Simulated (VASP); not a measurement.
# TbO2: the band gap up a ladder of functionals, part 2 of 8

Aim: the band gap of TbO2 at many levels of theory on one cell, with the cost of each. LASPH is on for some levels and off for others; the table marks which. The start is a cell from a database of measured crystal structures.

VASP 6.6.1, plane waves and PAW; the level of theory is named at each step.

So far. Step 2 (Magnetic order: ferromagnetic): The run ends ferromagnetic with a largest moment of 6.40 μB, and the mesh shows no gap.

### 3. Magnetic order: antiferromagnetic, q = (0, 0, 1/2)

This step: PBEsol, DFT+U (Tb f 6 eV), spin-polarised from an antiferromagnetic start; plane waves and PAW (Tb, O) (VASP 6.6.1).

System of this step: TbO2. It takes space group Fm-3m (No. 225, cubic). The conventional cell has a = 5.220 Å, b = 5.220 Å, c = 5.220 Å, α = 90.00°, β = 90.00°, γ = 90.00°. Nearest to Tb lie 8 O at 2.26 Å. Nearest to O lie 4 Tb at 2.26 Å. Farther neighbours and most contacts between anions are not listed.

Next, a pattern with opposite moments, which needs a doubled cell; q is given in the reciprocal vectors of the primitive cell.

File INCAR:

```
SYSTEM = TbO2
PREC = Accurate
ENCUT = 520
EDIFF = 1E-06
NELM = 150
ISMEAR = -1
SIGMA = 0.05
LREAL = .FALSE.
ALGO = Normal
GGA = PS
NBANDS = 41
ISPIN = 2
MAGMOM = 6 -6 0 0 0 0
LDAU = .TRUE.
LDAUTYPE = 2
LDAUL = 3 -1
LDAUU = 6 0
LDAUJ = 0 0
LDAUPRINT = 1
LASPH = .TRUE.
LMAXMIX = 6
AMIX = 0.2
BMIX = 1E-04
AMIX_MAG = 0.8
BMIX_MAG = 1E-04
LORBIT = 11
LWAVE = .FALSE.
LCHARG = .FALSE.
KPAR = 8
ISIF = 2
```

File POSCAR:

```
TbO2
1.0
    0.0000000000      2.6100000000      2.6100000000
    2.6100000000      0.0000000000      2.6100000000
    5.2200000000      5.2200000000      0.0000000000
Tb O
2 4
Direct
    0.0000000000      0.0000000000      0.0000000000
    0.0000000000      0.0000000000      0.5000000000
    0.2500000000      0.2500000000      0.1250000000
    0.2500000000      0.2500000000      0.6250000000
    0.7500000000      0.7500000000      0.3750000000
    0.7500000000      0.7500000000      0.8750000000
```

File KPOINTS:

```
Automatic mesh
0
Gamma
7 7 7
0 0 0
```

Potentials, in the order of the species: Tb and O (PBE family, release 64).

Run with:

```sh
$ mpirun -np 8 vasp_std
```

Numbers of over 12 decimals in the logs are rounded to 6 here.

The program printed:

```text
[banner, memory and clock lines left out]
running    8 mpi-ranks, on    1 nodes
[...]
[... a notice as in an earlier step ...]

 [... a notice as in an earlier step ...]

 LDA part: xc-table for (Slater+PW92), standard interpolation
 POSCAR, INCAR and KPOINTS ok, starting setup
[...]
entering main loop
       N       E                     dE             d eps       ncg     rms          rms(c)
DAV:   1     0.570765802536E+03    0.57077E+03   -0.23846E+04 11168   0.769E+03
DAV:   2     0.912657797167E+02   -0.47950E+03   -0.41046E+03 10976   0.828E+02
DAV:   3    -0.477260571904E+02   -0.13899E+03   -0.12760E+03 11557   0.290E+02
DAV:   4    -0.609738728388E+02   -0.13248E+02   -0.13141E+02 12905   0.865E+01
[...]
DAV:   8    -0.572116048133E+02   -0.98883E-01   -0.19536E+00 14224   0.917E+00    0.177E+02
DAV:   9    -0.574431150039E+02   -0.23151E+00   -0.10960E-01 12352   0.889E+00    0.170E+02
DAV:  10    -0.572888755102E+02    0.15424E+00   -0.24025E-01 11392   0.337E+00    0.169E+02
[... 130 further cycles ...]
DAV: 141    -0.562168981131E+02    0.15707E-02   -0.77303E-04 12006   0.139E+00    0.143E+01
DAV: 142    -0.562180593753E+02   -0.11613E-02   -0.37345E-04 12324   0.699E-01    0.140E+01
DAV: 143    -0.562171701267E+02    0.88925E-03   -0.13826E-03  9662   0.157E+00    0.137E+01
DAV: 144    -0.562183800261E+02   -0.12099E-02   -0.39890E-04 11878   0.777E-01    0.127E+01
[...]
DAV: 148    -0.562230009177E+02   -0.66919E-04   -0.87309E-04 13849   0.917E-01    0.862E+00
DAV: 149    -0.562241661113E+02   -0.11652E-02   -0.82978E-04 12896   0.109E+00    0.101E+01
DAV: 150    -0.562246004818E+02   -0.43437E-03   -0.43480E-04 14430   0.413E-01
|                                                                             |
|           W    W    AA    RRRRR   N    N  II  N    N   GGGG   !!!           |
|           W    W   A  A   R    R  NN   N  II  NN   N  G    G  !!!           |
|           W    W  A    A  R    R  N N  N  II  N N  N  G       !!!           |
|           W WW W  AAAAAA  RRRRR   N  N N  II  N  N N  G  GGG   !            |
|           WW  WW  A    A  R   R   N   NN  II  N   NN  G    G                |
|           W    W  A    A  R    R  N    N  II  N    N   GGGG   !!!           |
|                                                                             |
|     The electronic self-consistency was not achieved in the given           |
|     number of steps (NELM). The forces and other quantities evaluated       |
|     might not be reliable so examine the results carefully. If you find     |
|     spurious results, we suggest increasing NELM, if you were close to      |
|     convergence or switching to a different ALGO or adjusting the           |
|     density mixing parameters otherwise.                                    |
|                                                                             |

   1 F= -.56224600E+02 E0= -.56215314E+02  d E =-.185739E-01  mag=     0.0000
```

Run time: 7 min. Hardware: 8 MPI ranks of Intel Xeon Platinum 8488C (Sapphire Rapids), shared host; peak memory 3.4 GiB.

Parts of OUTCAR (step 3):

```text
atom =   1  type =  1  l = 3

 onsite density matrix

spin component  1
[... 7 lines left out ...]
  0.0001  0.0011  0.0001  0.0002 -0.0008  0.0001  0.9984

spin component  2

  0.0282  0.0046  0.0099 -0.0001  0.0001  0.0003 -0.0000
  0.0046  0.4829  0.0036  0.0058  0.0036 -0.0000 -0.0046
  0.0099  0.0036  0.0231  0.0001 -0.0003 -0.0001 -0.0001
 -0.0001  0.0058  0.0001  0.0359  0.0001  0.0000  0.0001
  0.0001  0.0036 -0.0003  0.0001  0.0231  0.0001 -0.0099
  0.0003 -0.0000 -0.0001  0.0000  0.0001  0.0154  0.0003
 -0.0000 -0.0046 -0.0001  0.0001 -0.0099  0.0003  0.0282

 occupancies and eigenvectors

  o =  0.0152  v =  0.0000  0.0000  0.0000  0.0000  0.0000  0.0000  0.0000  0.3353 -0.0000 -0.4192  0.0021  0.2026 -0.8011  0.1702      0.0000  0.0000  0.0000  0.0000  0.0000  0.0000  0.0000  0.0000  0.0000  0.0000  0.0000  0.0000  0.0000  0.0000
  o =  0.0152  v =  0.0000  0.0000  0.0000  0.0000  0.0000  0.0000  0.0000 -0.3709 -0.0000  0.4908 -0.0109  0.6129 -0.1573  0.4702      0.0000  0.0000  0.0000  0.0000  0.0000  0.0000  0.0000  0.0000  0.0000  0.0000  0.0000  0.0000  0.0000  0.0000
  o =  0.0160  v =  0.0000  0.0000  0.0000  0.0000  0.0000  0.0000  0.0000  0.3536  0.0000 -0.4564  0.0000  0.4564  0.5774  0.3536      0.0000  0.0000  0.0000  0.0000  0.0000  0.0000  0.0000  0.0000  0.0000  0.0000  0.0000  0.0000  0.0000  0.0000
  o =  0.0356  v =  0.0000  0.0000  0.0000  0.0000  0.0000  0.0000  0.0000 -0.4563  0.0225 -0.3535 -0.5772 -0.3535 -0.0000  0.4563      0.0000  0.0000  0.0000  0.0000  0.0000  0.0000  0.0000  0.0000  0.0000  0.0000  0.0000  0.0000  0.0000  0.0000
  o =  0.0360  v =  0.0000  0.0000  0.0000  0.0000  0.0000  0.0000  0.0000 -0.4096  0.0000 -0.3280 -0.2793  0.4939 -0.0104 -0.6345      0.0000  0.0000  0.0000  0.0000  0.0000  0.0000  0.0000  0.0000  0.0000  0.0000  0.0000  0.0000  0.0000  0.0000
  o =  0.0360  v =  0.0000  0.0000  0.0000  0.0000  0.0000  0.0000  0.0000 -0.4989 -0.0000 -0.3774  0.7671 -0.0781 -0.0038  0.1187      0.0000  0.0000  0.0000  0.0000  0.0000  0.0000  0.0000  0.0000  0.0000  0.0000  0.0000  0.0000  0.0000  0.0000
  o =  0.4831  v =  0.0000  0.0000  0.0000  0.0000  0.0000  0.0000  0.0000 -0.0103 -0.9997 -0.0080 -0.0130 -0.0080 -0.0000  0.0103      0.0000  0.0000  0.0000  0.0000  0.0000  0.0000  0.0000  0.0000  0.0000  0.0000  0.0000  0.0000  0.0000  0.0000
[...]
o =  0.9992  v =  0.0000  0.0000  0.0000  0.0000  0.0000  0.0000  0.0000 -0.2986  0.0000 -0.1832  0.8127 -0.2571  0.0035  0.3883      0.0000  0.0000  0.0000  0.0000  0.0000  0.0000  0.0000  0.0000  0.0000  0.0000  0.0000  0.0000  0.0000  0.0000
  o =  1.0227  v =  0.0000  0.0000  0.0000  0.0000  0.0000  0.0000  0.0000 -0.0465  0.9948 -0.0360 -0.0588 -0.0360 -0.0000  0.0465      0.0000  0.0000  0.0000  0.0000  0.0000  0.0000  0.0000  0.0000  0.0000  0.0000  0.0000  0.0000  0.0000  0.0000

 spin component 1
 k-point     1 :       0.0000    0.0000    0.0000
  band No.  band energies     occupation
    ...
     27       1.6335      1.00000
     28       1.6336      1.00000
     29       2.3302      0.99335
     30       2.3394      0.99201
     31       2.3394      0.99201
     32       2.6109      0.35218
     33       5.1419      0.00000
     34       5.1842      0.00000
     35       5.1843      0.00000
     36       5.3003      0.00000
    ...

 k-point     2 :       0.1429    0.0000    0.0000
  band No.  band energies     occupation
    ...
     27       1.6560      1.00000
     28       1.9138      1.00000
     29       1.9601      1.00000
     30       2.1288      0.99988
     31       2.1317      0.99987
     32       2.7412      0.03862
     33       5.0766      0.00000
     34       5.1418      0.00000
     35       5.1487      0.00000
     36       5.2887      0.00000
    ...

  Total        2.9483683      2.9483683      2.9483683      0.0876904     -0.0876904     -0.0876904
  in kB       66.4218244     66.4218244     66.4218244      1.9755195     -1.9755195     -1.9755195
  external PRESSURE =      66.4218244 kB  Pullay stress =       0.0000000 kB

 POSITION                                       TOTAL-FORCE (eV/Angst)
 -----------------------------------------------------------------------------------
      0.00000      0.00000      0.00000         0.000000      0.000000      0.000000
      2.61000      2.61000      0.00000         0.000000      0.000000      0.000000
      1.30500      1.30500      1.30500         0.025797      0.025797     -0.025797
      3.91500      3.91500      1.30500         0.025797      0.025797     -0.025797
      3.91500      3.91500      3.91500        -0.025797     -0.025797      0.025797
      6.52500      6.52500      3.91500        -0.025797     -0.025797      0.025797
 -----------------------------------------------------------------------------------
    total drift:                               -0.000000      0.000000      0.000000

  FREE ENERGIE OF THE ION-ELECTRON SYSTEM (eV)
  ---------------------------------------------------
  free  energy   TOTEN  =       -56.2246004818 eV

  energy  without entropy=      -56.2060265368  energy(sigma->0) =      -56.21531351

 magnetization (x)
# of ion       s       p       d       f       tot
--------------------------------------------------
    1       -0.003  -0.056   0.028   6.375   6.344
    2        0.003   0.056  -0.028  -6.375  -6.344
    3        0.002   0.086   0.000   0.000   0.088
    4       -0.002  -0.086   0.000   0.000  -0.088
    5       -0.002  -0.086   0.000   0.000  -0.088
    6        0.002   0.086   0.000   0.000   0.088
--------------------------------------------------
tot          0.000   0.000   0.000   0.000   0.000

[... 19 further parts left out ...]
[key lines of the parts left out:]
E-fermi :   2.5804
```

EDIFF was not reached within NELM cycles, so the run counts as unconverged.

At the end rms(c) stands at 1e+00, with no steady fall over the second half of the cycles shown.

### 4. Magnetic order: antiferromagnetic, q = (1/2, 1/2, 0)

Next, a pattern with opposite moments, which needs a doubled cell; q is given in the reciprocal vectors of the primitive cell.

INCAR is that of step 3.

File POSCAR:

```
TbO2
1.0
    0.0000000000      5.2200000000      5.2200000000
    2.6100000000      2.6100000000      5.2200000000
    2.6100000000      2.6100000000      0.0000000000
Tb O
2 4
Direct
    0.0000000000      0.0000000000      0.0000000000
    0.5000000000      0.0000000000      0.0000000000
    0.0000000000      0.2500000000      0.2500000000
    0.5000000000      0.2500000000      0.2500000000
    0.0000000000      0.7500000000      0.7500000000
    0.5000000000      0.7500000000      0.7500000000
```

KPOINTS is that of step 3.

Run with:

```sh
$ mpirun -np 8 vasp_std
```

The program printed:

```text
[... set-up lines as in an earlier step ...]
 entering main loop
       N       E                     dE             d eps       ncg     rms          rms(c)
DAV:   1     0.570420044526E+03    0.57042E+03   -0.24002E+04 10232   0.777E+03
DAV:   2     0.871339985123E+02   -0.48329E+03   -0.41483E+03 10215   0.848E+02
DAV:   3    -0.481158097837E+02   -0.13525E+03   -0.12638E+03 10488   0.291E+02
DAV:   4    -0.609576433918E+02   -0.12842E+02   -0.12749E+02 11682   0.840E+01
[...]
DAV:   8    -0.571686478200E+02   -0.12116E+00   -0.23538E+00 12832   0.939E+00    0.177E+02
DAV:   9    -0.574670548381E+02   -0.29841E+00   -0.13660E-01 11168   0.106E+01    0.170E+02
DAV:  10    -0.572973648341E+02    0.16969E+00   -0.17633E-01 11264   0.357E+00    0.168E+02
[... 130 further cycles ...]
DAV: 141    -0.568338856157E+02    0.54475E-01   -0.53168E-02 11532   0.468E+00    0.747E+01
DAV: 142    -0.565513324520E+02    0.28255E+00   -0.10638E-01  8334   0.126E+01    0.793E+01
DAV: 143    -0.564482264373E+02    0.10311E+00   -0.60992E-02 12296   0.572E+00    0.939E+01
DAV: 144    -0.564610104987E+02   -0.12784E-01   -0.22319E-02 13000   0.868E-01    0.992E+01
[...]
DAV: 148    -0.564209444764E+02   -0.21072E-01   -0.32908E-02 12084   0.296E+00    0.770E+01
DAV: 149    -0.565216620256E+02   -0.10072E+00   -0.24845E-02  8734   0.676E+00    0.675E+01
DAV: 150    -0.565136076623E+02    0.80544E-02   -0.73983E-03 11374   0.930E-01
 [... a notice as in an earlier step ...]

   1 F= -.56513608E+02 E0= -.56513608E+02  d E =-.245348E-06  mag=    -0.0000
```

Run time: 9.1 min. Hardware: 8 MPI ranks; peak memory 3.7 GiB.

Parts of OUTCAR (step 4):

```text
atom =   1  type =  1  l = 3

 onsite density matrix

spin component  1

  1.0045 -0.0000  0.0074 -0.0000 -0.0000 -0.0000  0.0000
 -0.0000  0.9874  0.0000  0.0000 -0.0000  0.0000 -0.0000
  0.0074  0.0000  1.0155 -0.0000  0.0000 -0.0000 -0.0000
 -0.0000  0.0000 -0.0000  0.9884  0.0000  0.0000 -0.0000
 -0.0000 -0.0000  0.0000  0.0000  1.0155 -0.0000 -0.0074
 -0.0000  0.0000 -0.0000  0.0000 -0.0000  0.9978  0.0000
  0.0000 -0.0000 -0.0000 -0.0000 -0.0074  0.0000  1.0045

spin component  2

  0.0799 -0.0000  0.0571  0.0000 -0.0000 -0.0000  0.0000
 -0.0000  0.3047  0.0000  0.0000 -0.0000  0.0000 -0.0000
  0.0571  0.0000  0.0848  0.0000  0.0000 -0.0000  0.0000
  0.0000  0.0000  0.0000  0.0688  0.0000  0.0000 -0.0000
 -0.0000 -0.0000  0.0000  0.0000  0.0848 -0.0000 -0.0571
 -0.0000  0.0000 -0.0000  0.0000 -0.0000  0.0215  0.0000
  0.0000 -0.0000  0.0000 -0.0000 -0.0571  0.0000  0.0799

 occupancies and eigenvectors

  o =  0.0215  v =  0.0000  0.0000  0.0000  0.0000  0.0000  0.0000  0.0000 -0.0000  0.0000 -0.0000  0.0000 -0.0000 -1.0000 -0.0000      0.0000  0.0000  0.0000  0.0000  0.0000  0.0000  0.0000  0.0000  0.0000  0.0000  0.0000  0.0000  0.0000  0.0000
  o =  0.0252  v =  0.0000  0.0000  0.0000  0.0000  0.0000  0.0000  0.0000  0.7221  0.0000 -0.6918  0.0000  0.0021 -0.0000  0.0022      0.0000  0.0000  0.0000  0.0000  0.0000  0.0000  0.0000  0.0000  0.0000  0.0000  0.0000  0.0000  0.0000  0.0000
  o =  0.0252  v =  0.0000  0.0000  0.0000  0.0000  0.0000  0.0000  0.0000  0.0022  0.0000 -0.0021  0.0000 -0.6918  0.0000 -0.7221      0.0000  0.0000  0.0000  0.0000  0.0000  0.0000  0.0000  0.0000  0.0000  0.0000  0.0000  0.0000  0.0000  0.0000
  o =  0.0688  v =  0.0000  0.0000  0.0000  0.0000  0.0000  0.0000  0.0000 -0.0000 -0.0000 -0.0000  1.0000  0.0000  0.0000  0.0000      0.0000  0.0000  0.0000  0.0000  0.0000  0.0000  0.0000  0.0000  0.0000  0.0000  0.0000  0.0000  0.0000  0.0000
  o =  0.1395  v =  0.0000  0.0000  0.0000  0.0000  0.0000  0.0000  0.0000 -0.6918  0.0000 -0.7221 -0.0000  0.0019  0.0000 -0.0018      0.0000  0.0000  0.0000  0.0000  0.0000  0.0000  0.0000  0.0000  0.0000  0.0000  0.0000  0.0000  0.0000  0.0000
  o =  0.1395  v =  0.0000  0.0000  0.0000  0.0000  0.0000  0.0000  0.0000 -0.0018 -0.0000 -0.0019  0.0000 -0.7221  0.0000  0.6918      0.0000  0.0000  0.0000  0.0000  0.0000  0.0000  0.0000  0.0000  0.0000  0.0000  0.0000  0.0000  0.0000  0.0000
  o =  0.3047  v =  0.0000  0.0000  0.0000  0.0000  0.0000  0.0000  0.0000 -0.0000 -1.0000 -0.0000 -0.0000  0.0000 -0.0000 -0.0000      0.0000  0.0000  0.0000  0.0000  0.0000  0.0000  0.0000  0.0000  0.0000  0.0000  0.0000  0.0000  0.0000  0.0000
[...]
o =  1.0192  v =  0.0000  0.0000  0.0000  0.0000  0.0000  0.0000  0.0000  0.4487 -0.0000  0.8937 -0.0000  0.0000 -0.0000 -0.0000      0.0000  0.0000  0.0000  0.0000  0.0000  0.0000  0.0000  0.0000  0.0000  0.0000  0.0000  0.0000  0.0000  0.0000
  o =  1.0192  v =  0.0000  0.0000  0.0000  0.0000  0.0000  0.0000  0.0000  0.0000  0.0000  0.0000 -0.0000 -0.8937 -0.0000  0.4487      0.0000  0.0000  0.0000  0.0000  0.0000  0.0000  0.0000  0.0000  0.0000  0.0000  0.0000  0.0000  0.0000  0.0000

 spin component 1
 k-point     1 :       0.0000    0.0000    0.0000
  band No.  band energies     occupation
    ...
     27       1.7471      1.00000
     28       2.3344      1.00000
     29       2.3345      1.00000
     30       2.3965      1.00000
     31       2.4491      1.00000
     32       4.4920      0.00000
     33       5.1192      0.00000
     34       5.1212      0.00000
     35       5.5537      0.00000
     36       5.6874      0.00000
    ...

 k-point     2 :       0.1429    0.0000    0.0000
  band No.  band energies     occupation
    ...
     27       1.8683      1.00000
     28       1.9837      1.00000
     29       2.0977      1.00000
     30       2.4055      1.00000
     31       2.4449      1.00000
     32       4.4696      0.00000
     33       5.0312      0.00000
     34       5.0730      0.00000
     35       5.5330      0.00000
     36       5.7097      0.00000
    ...

  Total      -49.8235217    -49.8235217    -49.2764849      0.0000000      0.0000000      0.0000000
  in kB    -1122.4409201  -1122.4409201  -1110.1170917      0.0000000      0.0000000      0.0000000
  external PRESSURE =   -1118.3329773 kB  Pullay stress =       0.0000000 kB

 POSITION                                       TOTAL-FORCE (eV/Angst)
 -----------------------------------------------------------------------------------
      0.00000      0.00000      0.00000        -0.000000     -0.000000     -0.000000
      0.00000      2.61000      2.61000        -0.000000     -0.000000     -0.000000
      1.30500      1.30500      1.30500        -0.000000     -0.000000      0.000000
      1.30500      3.91500      3.91500         0.000000     -0.000000      0.000000
      3.91500      3.91500      3.91500        -0.000000     -0.000000      0.000000
      3.91500      6.52500      6.52500         0.000000      0.000000     -0.000000
 -----------------------------------------------------------------------------------
    total drift:                                0.000000      0.000000     -0.000000

  FREE ENERGIE OF THE ION-ELECTRON SYSTEM (eV)
  ---------------------------------------------------
  free  energy   TOTEN  =       -56.5136076623 eV

  energy  without entropy=      -56.5136074170  energy(sigma->0) =      -56.51360754

 magnetization (x)
# of ion       s       p       d       f       tot
--------------------------------------------------
    1       -0.003  -0.055   0.032   6.668   6.642
    2        0.003   0.055  -0.032  -6.668  -6.642
    3        0.000   0.000   0.000   0.000   0.000
    4        0.000   0.000   0.000   0.000   0.000
    5        0.000   0.000   0.000   0.000   0.000
    6        0.000   0.000   0.000   0.000   0.000
--------------------------------------------------
tot          0.000   0.000  -0.000   0.000  -0.000

[... 19 further parts left out ...]
[key lines of the parts left out:]
E-fermi :   3.4440
```

EDIFF was not reached within NELM cycles, so the run counts as unconverged.

At the end rms(c) stands at 7e+00, with no steady fall over the second half of the cycles shown.

### Going back to the run that failed

The single point in step 4 didn't reach self-consistency in the 150 steps that NELM allowed. Late in its longest cycle it stood at:

```text
DAV: 148    -0.564209444764E+02   -0.21072E-01   -0.32908E-02 12084   0.296E+00    0.770E+01
DAV: 149    -0.565216620256E+02   -0.10072E+00   -0.24845E-02  8734   0.676E+00    0.675E+01
DAV: 150    -0.565136076623E+02    0.80544E-02   -0.73983E-03 11374   0.930E-01
```

VASP says so:

```text
 -----------------------------------------------------------------------------
|                                                                             |
|           W    W    AA    RRRRR   N    N  II  N    N   GGGG   !!!           |
|           W    W   A  A   R    R  NN   N  II  NN   N  G    G  !!!           |
|           W    W  A    A  R    R  N N  N  II  N N  N  G       !!!           |
|           W WW W  AAAAAA  RRRRR   N  N N  II  N  N N  G  GGG   !            |
|           WW  WW  A    A  R   R   N   NN  II  N   NN  G    G                |
|           W    W  A    A  R    R  N    N  II  N    N   GGGG   !!!           |
|                                                                             |
|     The electronic self-consistency was not achieved in the given           |
|     number of steps (NELM). The forces and other quantities evaluated       |
|     might not be reliable so examine the results carefully. If you find     |
|     spurious results, we suggest increasing NELM, if you were close to      |
|     convergence or switching to a different ALGO or adjusting the           |
|     density mixing parameters otherwise.                                    |
|                                                                             |
 -----------------------------------------------------------------------------
```

The new tries, beside the failed run:

| run | outcome | wall time |
| --- | --- | --- |
| first run | not converged after 150 cycles | 9.1 min |
| the same settings | not converged after 150 cycles | 7.1 min |
| more electronic steps | converged after 236 cycles | 12 min |

The first run was on 8 MPI ranks of Intel Xeon Platinum 8488C (Sapphire Rapids), shared host. The new runs used another build of VASP 6.6.1, on 8 MPI ranks of AMD EPYC (Zen 5) in a virtual machine, shared host. The input that worked differs from the first in these lines:

```diff
-NELM = 150
+NELM = 400
```

Started by `mpirun -np 8 vasp_std`, it ends with:

```text
DAV: 234    -0.562149438728E+02   -0.28418E-05   -0.90257E-06  8617   0.717E-02    0.711E-02
DAV: 235    -0.562149450056E+02   -0.11328E-05   -0.44492E-06  4500   0.223E-02    0.731E-02
DAV: 236    -0.562149457689E+02   -0.76326E-06   -0.78114E-06  6555   0.651E-02
   1 F= -.56214946E+02 E0= -.56210513E+02  d E =-.886475E-02  mag=     0.0000
```

Among its results: energy -56.2105 eV; gap 0.042 eV; pressure 4.31 GPa. It met EDIFF with the density's residual, rms(c), still at 0.0073, so the density is only roughly settled. The atoms that started with a large moment end with +6.37 and -6.37 μB. A cycle that is hard to converge can have several self-consistent states close together, and this doesn't show that it found the lowest.

[end of part 2 of 8]

[Lines on the potential files, build, host, timing and source positions are cut from VASP's logs without a mark.]

[Logs are printed without paths, hosts, clocks, repeated set-up lines and the standing remarks that a program may print on its own settings, such as how far it seeks lower states.]

[Hosts, paths, dates, database ids (printed as entryN), source tags and the programs' standing remarks are cut or masked in the printed files.]

[In band tables of VASP the shares of atoms and orbitals are scaled to a sum of 1 inside the atoms' spheres.]
